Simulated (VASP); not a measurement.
# Sr3O2 (Pm-3m) in VASP: a series of runs

Runs on Sr3O2. Level: PBE. Tasks: single point, relaxation of cell and atoms.

Program: VASP 6.6.1. These are calculated values, not measurements. Logs are shortened: lines on timing, memory, paths and dates and some standing lists are left out, and cuts for length are marked.

## (1) The cell of the first run

Symmetry: Pm-3m, No. 221, cubic system. The conventional cell has a = 5.033 Å, b = 5.033 Å, c = 5.033 Å, α = 90.00°, β = 90.00°, γ = 90.00°. Sr (site symmetry 4/mmm) has 2 O at 2.52 Å as nearest neighbours. Around O (site symmetry m-3m) lie 6 Sr at 2.52 Å. O (site symmetry m-3m) is surrounded by 12 Sr at 3.56 Å.

The cell was built by a generator and needn't be a form met in nature.

## (2) Single point, PBE (random cell by space group and Wyckoff sites (Pm-3m, No. 221))

INCAR

```
  PREC = Accurate
  ENCUT = 520
  EDIFF = 1E-7
  ISMEAR = 0
  SIGMA = 0.1
  LREAL = False
  LASPH = True
  NELM = 100
  ALGO = Normal
  ISIF = 2
  LWAVE = False
  LCHARG = False
  GGA = PE
  NBANDS = 29
```

KPOINTS

```
regular mesh
0
Gamma
  8 8 8
```

POSCAR

```
Sr3O2
1.0
    5.0333409340      0.0000000000      0.0000000000
    0.0000000000      5.0333409340      0.0000000000
    0.0000000000      0.0000000000      5.0333409340
Sr O
3 2
Direct
    0.0000000000      0.5000000000      0.5000000000
    0.5000000000      0.0000000000      0.5000000000
    0.5000000000      0.5000000000      0.0000000000
    0.5000000000      0.5000000000      0.5000000000
    0.0000000000      0.0000000000      0.0000000000
```

Potentials or basis: VASP PAW PBE potentials, release 64 (Sr_sv, O).

Launch:

```console
$ cat potpaw_PBE.64/Sr_sv/POTCAR potpaw_PBE.64/O/POTCAR > POTCAR
$ mpirun -np 1 vasp_std > vasp.out
```

OUTCAR:

```text
PREC = Accurate
   ENCUT = 520
   EDIFF = 1E-7
   ISMEAR = 0
   LREAL = False
   LASPH = True
   NELM = 100
   ISIF = 2
   GGA = PE

 ion  position               nearest neighbor table
   1  0.000  0.500  0.500-   4 2.52   4 2.52   2 3.56   3 3.56   2 3.56   2 3.56   3 3.56   3 3.56
                             3 3.56   2 3.56
   2  0.500  0.000  0.500-   4 2.52   4 2.52   1 3.56   3 3.56   1 3.56   3 3.56   3 3.56   3 3.56
                             1 3.56   1 3.56
   3  0.500  0.500  0.000-   4 2.52   4 2.52   1 3.56   1 3.56   2 3.56   2 3.56   2 3.56   2 3.56
                             1 3.56   1 3.56
   4  0.500  0.500  0.500-   1 2.52   2 2.52   3 2.52   3 2.52   2 2.52   1 2.52
   5  0.000  0.000  0.000-

  LATTYP: Found a simple cubic cell.
 ALAT       =     5.0333409340

  Lattice vectors:

 A1 = (   5.0333409340,   0.0000000000,   0.0000000000)
 A2 = (   0.0000000000,   5.0333409340,   0.0000000000)
 A3 = (   0.0000000000,   0.0000000000,   5.0333409340)

Analysis of symmetry for initial positions (statically):
=====================================================================
 Subroutine PRICEL returns:
 Original cell was already a primitive cell.

 Routine SETGRP: Setting up the symmetry group for a
 simple cubic supercell.

 Subroutine GETGRP returns: Found 48 space group operations
 (whereof 48 operations were pure point group operations)
 out of a pool of 48 trial point group operations.

The static configuration has the point symmetry O_h .

Analysis of symmetry for dynamics (positions and initial velocities):
=====================================================================
 Subroutine PRICEL returns:
 Original cell was already a primitive cell.

 Routine SETGRP: Setting up the symmetry group for a
 simple cubic supercell.

 Subroutine GETGRP returns: Found 48 space group operations
 (whereof 48 operations were pure point group operations)
 out of a pool of 48 trial point group operations.

The dynamic configuration has the point symmetry O_h .

 Subroutine INISYM returns: Found 48 space group operations
 (whereof 48 operations are pure point group operations),
 and found     1 'primitive' translations

----------------------------------------------------------------------------------------

                                     Primitive cell
[... 91 lines left out ...]
   ISPIN  =      1    spin polarized calculation?
   LNONCOLLINEAR =      F non collinear calculations
   LSORBIT =      F    spin-orbit coupling
   LASPH  =      T    aspherical Exc in radial PAW
   ENCUT  =  520.0 eV  38.22 Ry    6.18 a.u.   9.36  9.36  9.36*2*pi/ulx,y,z
   NELM   =    100;   NELMIN=  2; NELMDL= -5     # of ELM steps
   EDIFF  = 0.1E-06   stopping-criterion for ELM
   LREAL  =      F    real-space projection
   EDIFFG = 0.1E-05   stopping-criterion for IOM
   NSW    =      0    number of steps for IOM
   IBRION =     -1    ionic relax: 0-MD 1-quasi-New 2-CG
   NFREE  =      0    steps in history (QN), initial steepest desc. (CG)
   ISIF   =      2    stress and relaxation
   ISYM   =      2    0-nonsym 1-usesym 2-fastsym
   POTIM  = 0.5000    time-step for ionic-motion
   TEBEG  =    0.0;   TEEND  =   0.0 temperature during run
   PSTRESS=    0.0 pullay stress
   NELECT =      42.0000    total number of electrons
   NUPDOWN=      -1.0000    fix difference up-down
   EMIN   =  10.00;   EMAX   =-10.00  energy-range for DOS
   EFERMI =   0.00;   METHOD = LEGACY
   ISMEAR =     0;   SIGMA  =   0.10  broadening in eV -4-tet -1-fermi 0-gaus
   EFERMI_NEDOS =   21; number of points for ismear=-14 and -15
   IALGO  =     38    algorithm
   IMIX   =      4    mixing-type and parameters
     AMIX     =   0.40;   BMIX     =  1.00
     AMIX_MAG =   1.60;   BMIX_MAG =  1.00
  volume/ion in A,a.u.               =      25.50       172.11
  Fermi-wavevector in a.u.,A,eV,Ry     =   1.130581  2.136488 17.391141  1.278213
  Thomas-Fermi vector in A             =   2.267278
   LORBIT       =      0    0 simple, 1 ext, 2 COOP (PROOUT), +10 PAW based schemes
   GGA     = PE    functional components
   LHFCALC =     F    Hartree Fock is set to
   AEXX    =    0.0000 exact exchange contribution
   IVDW    =     0    specifies the selected vdW correction
   LEPSILON=     F    determine dielectric tensor
   LRPA    =     F    only Hartree local field effects (RPA)
 non-spin polarized calculation
 Gauss-broadening in eV      SIGMA  =   0.10
  energy-cutoff  :      520.00
  volume of cell :      127.52
 maximum number of plane-waves:      3468
 NGX is ok and might be reduce to    40
   NGX = 19   NGY = 19   NGZ = 19

 number of electron      42.0000006 magnetization

 Free energy of the ion-electron system (eV)
  ---------------------------------------------------
  ext. energy  EPLUGINS =         0.00000000
  ---------------------------------------------------
  free energy    TOTEN  =       -20.51679349 eV

  energy without entropy =      -20.48776213  energy(sigma->0) =      -20.50227781

 E-fermi :   3.6689     XC(G=0):  -8.7981

 val. band max:        3.6655707227   @ k =   0.3750   0.3750   0.2500
 cond. band min:       3.6733963273   @ k =   0.5000   0.5000   0.3750
 fundamental gap:      0.0078256046
 Fermi energy:         3.6689485619

 k-point     1 :       0.0000    0.0000    0.0000
  band No.  band energies     occupation
      1     -33.3861      2.00000
      2     -33.2323      2.00000
      3     -33.2323      2.00000
      4     -16.0218      2.00000
      5     -15.7824      2.00000
      6     -15.7824      2.00000
[... 757 lines left out ...]
     28       5.5487      0.00000
     29       5.9935      0.00000

 [... further k-points ...]
[... 5 lines left out ...]
  --------------------------------------------------------------------------------------
  -------------------------------------------------------------------------------------
  Total        0.1323974      0.1323974      0.1323974      0.0000000      0.0000000      0.0000000
  in kB        1.6634932      1.6634932      1.6634932      0.0000000      0.0000000      0.0000000
  external PRESSURE =       1.6634932 kB  Pullay stress =       0.0000000 kB

 VOLUME and BASIS-vectors are now :
 -----------------------------------------------------------------------------
  energy-cutoff  :      520.00
  volume of cell :      127.52
      direct lattice vectors                 reciprocal lattice vectors
     5.033340934  0.000000000  0.000000000     0.198675197  0.000000000  0.000000000
     0.000000000  5.033340934  0.000000000     0.000000000  0.198675197  0.000000000
     0.000000000  0.000000000  5.033340934     0.000000000  0.000000000  0.198675197

 POSITION                                       TOTAL-FORCE (eV/Angst)
 -----------------------------------------------------------------------------------
      0.00000      2.51667      2.51667         0.000000      0.000000      0.000000
      2.51667      0.00000      2.51667         0.000000      0.000000      0.000000
      2.51667      2.51667      0.00000         0.000000      0.000000      0.000000
      2.51667      2.51667      2.51667         0.000000      0.000000      0.000000
      0.00000      0.00000      0.00000         0.000000      0.000000      0.000000
 -----------------------------------------------------------------------------------
    total drift:                                0.000000      0.000000     -0.000000

  FREE ENERGIE OF THE ION-ELECTRON SYSTEM (eV)
  ---------------------------------------------------
  free  energy   TOTEN  =       -20.5167934872 eV

  energy  without entropy=      -20.4877621274  energy(sigma->0) =      -20.50227781
```

Wall time 2.1 min (1 thread of Intel Xeon Platinum 8259CL at 2.50GHz (Skylake/Cascade Lake), shared host); peak memory 0.3 GiB.

What came out:

```yaml
Free_energy: -20.5168 eV
Pressure: 0.2 GPa
Band_gap_on_the_k_mesh: none (metal or under the smearing width)
```

Levels at points of the mesh, in eV from the Fermi level:
```csv
k point,band 17,band 18,band 19,band 20,band 21,band 22,band 23,band 24,band 25,band 26
"(0.00, 0.00, 0.00)",-4.64,-2.57,-2.50,-2.50,-2.50,-0.58,-0.58,-0.22,-0.22,-0.22
"(0.50, 0.00, 0.00)",-4.78,-3.48,-2.68,-2.68,-0.62,0.08,0.15,0.81,1.40,1.40
"(0.50, 0.50, 0.00)",-4.92,-3.04,-3.04,-2.79,0.82,1.07,1.07,1.53,1.53,1.64
"(0.50, 0.50, 0.50)",-6.20,-2.73,-2.73,-2.73,-0.09,0.49,0.49,0.49,1.94,1.94
```

## (3) Relaxation of cell and atoms, PBE (random cell by space group and Wyckoff sites (Pm-3m, No. 221))

INCAR

```
  PREC = Accurate
  ENCUT = 600
  EDIFF = 1E-6
  ISMEAR = 0
  SIGMA = 0.1
  LREAL = False
  LASPH = True
  NELM = 100
  ALGO = Normal
  ISIF = 3
  LWAVE = False
  LCHARG = False
  GGA = PE
  IBRION = 2
  NSW = 100
  EDIFFG = -0.01
```

KPOINTS is that of step 2.

Changes to POSCAR since step 2:

```diff
@@ -2,5 +2,5 @@
 1.0
-    5.0333409340      0.0000000000      0.0000000000
-    0.0000000000      5.0333409340      0.0000000000
-    0.0000000000      0.0000000000      5.0333409340
+    5.0270689933      0.0000000000      0.0000000000
+    0.0000000000      5.0270689933      0.0000000000
+    0.0000000000      0.0000000000      5.0270689933
 Sr O
```

Potentials or basis: VASP PAW PBE potentials, release 64 (Sr_sv, O).

Launch:

```console
$ cat potpaw_PBE.64/Sr_sv/POTCAR potpaw_PBE.64/O/POTCAR > POTCAR
$ mpirun -np 1 vasp_std > vasp.out
```

Run time: 3.7 min. Hardware: 1 thread of Intel Xeon Platinum 8259CL at 2.50GHz (Skylake/Cascade Lake), shared host; peak memory 0.32 GiB.

Results (log left out):

| Quantity | Value |
| --- | --- |
| Free energy | -20.5169 eV |
| Relaxed volume | 25.58 Å³/atom |
| Relaxed cell | a = 5.038 Å, b = 5.038 Å, c = 5.038 Å, α = 90.00°, β = 90.00°, γ = 90.00° |
| Space group after relaxing (to 0.05 Å) | Pm-3m (No. 221) |
| Energy gained by relaxing | 0.2 meV/atom |
| Ionic steps | 2 |
| Pressure after relaxing | 0.1 GPa |

Step by step:
| step | energy change (eV) | largest force (eV/Å) | pressure (GPa) | volume (Å³) |
| --- | --- | --- | --- | --- |
| 1 | 0.0000 | 0.0000 | 0.30 | 127.04 |
| 2 | -0.0010 | 0.0000 | 0.06 | 127.91 |

Final structure:
```
Sr O
1.0
     5.03850    0.00000    0.00000
     0.00000    5.03850    0.00000
     0.00000    0.00000    5.03850
Sr O
3 2
Direct
  0.00000 0.50000 0.50000
  0.50000 0.00000 0.50000
  0.50000 0.50000 0.00000
  0.50000 0.50000 0.50000
  0.00000 0.00000 0.00000
```

Levels at points of the mesh, in eV from the Fermi level:
| k point | band 17 | band 18 | band 19 | band 20 | band 21 | band 22 | band 23 | band 24 | band 25 |
| --- | --- | --- | --- | --- | --- | --- | --- | --- | --- |
| (0.00, 0.00, 0.00) | -4.65 | -2.57 | -2.49 | -2.49 | -2.49 | -0.58 | -0.58 | -0.22 | -0.22 |
| (0.50, 0.00, 0.00) | -4.79 | -3.47 | -2.67 | -2.67 | -0.63 | 0.07 | 0.15 | 0.81 | 1.39 |
| (0.50, 0.50, 0.00) | -4.93 | -3.03 | -3.03 | -2.78 | 0.81 | 1.06 | 1.06 | 1.53 | 1.53 |
| (0.50, 0.50, 0.50) | -6.20 | -2.72 | -2.72 | -2.72 | -0.10 | 0.48 | 0.48 | 0.48 | 1.93 |

Caveat: the bands computed are all filled at some k points, so no gap is given.

## (4) Single point, PBE (the structure that the rattled cell fell into)

INCAR

```
SYSTEM = Sr3O2
PREC = Accurate ; ENCUT = 520
EDIFF = 1E-7 ; ISMEAR = 0
SIGMA = 0.1 ; LREAL = .False.
LASPH = .True. ; NELM = 100
ALGO = Normal ; ISIF = 2
LWAVE = .False. ; LCHARG = .True.
GGA = PE ; LELF = .True.
LVHAR = .True. ; NBANDS = 53
```

KPOINTS

```
regular mesh
0
Gamma
  4 4 2
  0 0 0
```

POSCAR

```
Sr3O2
1.0
    5.0042870789      0.0000000000      0.0000000000
   -0.2479881240      5.1547335506      0.0000000000
   -0.7140715724     -0.3563748571     10.4570940434
Sr O
6 4
Direct
    0.0018273563      0.4315565723      0.2399961211
    0.0049451369      0.5025864321      0.7918785543
    0.4601679541      0.4355011558      0.0291305849
    0.4534617151      0.4707262017      0.5273667730
    0.5368046098      0.9399597367      0.2933441866
    0.5703096621      0.9968041544      0.7968377264
    0.5065770452      0.4310417076      0.2719876973
    0.4968288815      0.5119896357      0.7665277339
    0.0423436861      0.8971343785      0.2826467502
    0.9267339528      0.3827000252      0.0002838723
```

Potentials or basis: VASP PAW PBE potentials, release 64 (Sr_sv, O).

Launch:

```console
$ cat potpaw_PBE.64/Sr_sv/POTCAR potpaw_PBE.64/O/POTCAR > POTCAR
$ mpirun -np 1 vasp_std > vasp.out
```

OUTCAR:

```text
SYSTEM = Sr3O2
   PREC = Accurate
   ENCUT = 520
   EDIFF = 1E-7
   ISMEAR = 0
   LREAL = .False.
   LASPH = .True.
   NELM = 100
   ISIF = 2
   GGA = PE

 ion  position               nearest neighbor table
   1  0.002  0.432  0.240-   9 2.43  10 2.52   7 2.52   7 2.53   9 2.82   3 3.29   3 3.38   5 3.44
                             4 3.64   5 3.65   5 3.66   5 3.80   4 4.22   2 4.73
   2  0.005  0.503  0.792-  10 2.34   8 2.49   8 2.54   3 3.30   6 3.32   6 3.43   4 3.69   6 3.71
                             4 3.77   3 3.82   6 3.94   1 4.73
   3  0.460  0.436  0.029-  10 2.40   7 2.54  10 2.67   8 2.81   1 3.29   2 3.30   6 3.37   1 3.38
[... 1348 lines left out ...]
  external PRESSURE =       7.0262655 kB  Pullay stress =       0.0000000 kB

 VOLUME and BASIS-vectors are now :
 -----------------------------------------------------------------------------
  energy-cutoff  :      520.00
  volume of cell :      269.75
      direct lattice vectors                 reciprocal lattice vectors
     5.004287079  0.000000000  0.000000000     0.199828664  0.009613520  0.013973097
    -0.247988124  5.154733551  0.000000000     0.000000000  0.193996448  0.006611345
    -0.714071572 -0.356374857 10.457094043     0.000000000  0.000000000  0.095628862

 POSITION                                       TOTAL-FORCE (eV/Angst)
 -----------------------------------------------------------------------------------
     -0.26925      2.13903      2.50966        -0.019125     -0.138828      0.070199
     -0.66535      2.30849      8.28075        -0.043553      0.015800      0.011016
      2.17401      2.23451      0.30462         0.049880      0.087081      0.044571
      1.77594      2.23853      5.51472        -0.023909     -0.075627     -0.034484
      2.24376      4.74070      3.06753        -0.009840     -0.060492      0.007289
      2.03780      4.85429      8.33261        -0.077774     -0.121428     -0.163603
      2.23395      2.12498      2.84420        -0.026166      0.034912      0.113501
      1.81195      2.36600      8.01565         0.069390     -0.093142      0.076179
     -0.21241      4.52376      2.95566        -0.031166      0.174556     -0.093125
      4.54253      1.97262      0.00297         0.112263      0.177169     -0.031543
 -----------------------------------------------------------------------------------
    total drift:                               -0.000102      0.000742      0.000041

  FREE ENERGIE OF THE ION-ELECTRON SYSTEM (eV)
  ---------------------------------------------------
  free  energy   TOTEN  =       -47.3844222909 eV

  energy  without entropy=      -47.3627181168  energy(sigma->0) =      -47.37357020
```

stdout:

```text
POSCAR found type information on POSCAR SrO
 POSCAR found :  2 types and      10 ions
 scaLAPACK will be used
 LDA part: xc-table for (Slater+PW92), standard interpolation
 POSCAR, INCAR and KPOINTS ok, starting setup
 FFT: planning ... GRIDC
 FFT: planning ... GRID_SOFT
 FFT: planning ... GRID
 WAVECAR not read
 entering main loop
```

Run time: 6.7 min. Hardware: 1 thread of Intel Xeon Platinum 8259CL at 2.50GHz (Skylake/Cascade Lake), shared host; peak memory 0.47 GiB.

Results:

- Free energy: -47.3844 eV
- Pressure: 0.7 GPa
- Largest force: 0.218 eV/Å
- Band gap on the k mesh: none (metal or under the smearing width)

Forces on the atoms (eV/Å):
```
Sr  -0.019 -0.139  0.070
Sr  -0.044  0.016  0.011
Sr   0.050  0.087  0.045
Sr  -0.024 -0.076 -0.034
Sr  -0.010 -0.060  0.007
Sr  -0.078 -0.121 -0.164
O   -0.026  0.035  0.114
O    0.069 -0.093  0.076
O   -0.031  0.175 -0.093
O    0.112  0.177 -0.032
```

## (5) The runs side by side

```tsv
task	cell	k mesh	cutoff (eV)	gap on the mesh (eV)	pressure (GPa)
single point	random cell by space group and Wyckoff sites (Pm-3m, No. 221)	8 × 8 × 8	520	none	0.2
relaxation of cell and atoms	relaxed from: random cell by space group and Wyckoff sites (Pm-3m, No. 221)	8 × 8 × 8	600	-	0.1
single point	the structure that the rattled cell fell into	4 × 4 × 2	520	none	0.7
```

Alike in all rows: level PBE; potentials or basis VASP PAW PBE potentials, release 64 (Sr_sv, O); no spin polarisation; smearing gaussian 0.1 eV.

Caveats: the bands computed are all filled at some k points, so no gap is given (some runs).

Absolute energies hang on the potentials; compare differences alone.

The «fundamental gap» in VASP's log is the distance between the sampled levels on either side of the Fermi energy, which even a metal has on a finite mesh.

Follow-up:

The output of one of the VASP runs behind these results (Sr3O2, PBE, 8×8×8 mesh) holds a warning:

```
Your highest band is occupied at some k-points! Unless you are
performing a calculation for an insulator or semiconductor, without
unoccupied bands, you have included TOO FEW BANDS!! Please increase
the parameter NBANDS in file INCAR to ensure that the highest band
is unoccupied at all k-points. It is always recommended to include
a few unoccupied bands to accelerate the convergence of
molecular-dynamics runs (even for insulators or semiconductors),
since the presence of unoccupied bands improves wavefunction
prediction and helps to suppress 'band-crossings'.
```

With 25 bands the highest one wasn't always empty. A run without an empty band can't tell whether further states should be occupied, and if they should, its results are off.

So the calculation was run again with this line in the INCAR, all else as before:

```
NBANDS = 35
```

The warning no longer appears.

|  | first run | second run |
| --- | --- | --- |
| energy per atom, σ → 0 (eV) | -4.1005 | -4.1009 |
| relaxed volume per atom (Å³) | 25.58 | 25.56 |
| relaxed length of the first cell vector (Å) | 5.038 | 5.037 |

Here the values hardly move, which could only be known by checking.

Both runs used VASP 6.6.1, the later one in a build with local bug fixes. The second took 168 s on one core of an Intel Xeon 6975P-C, on a shared host.
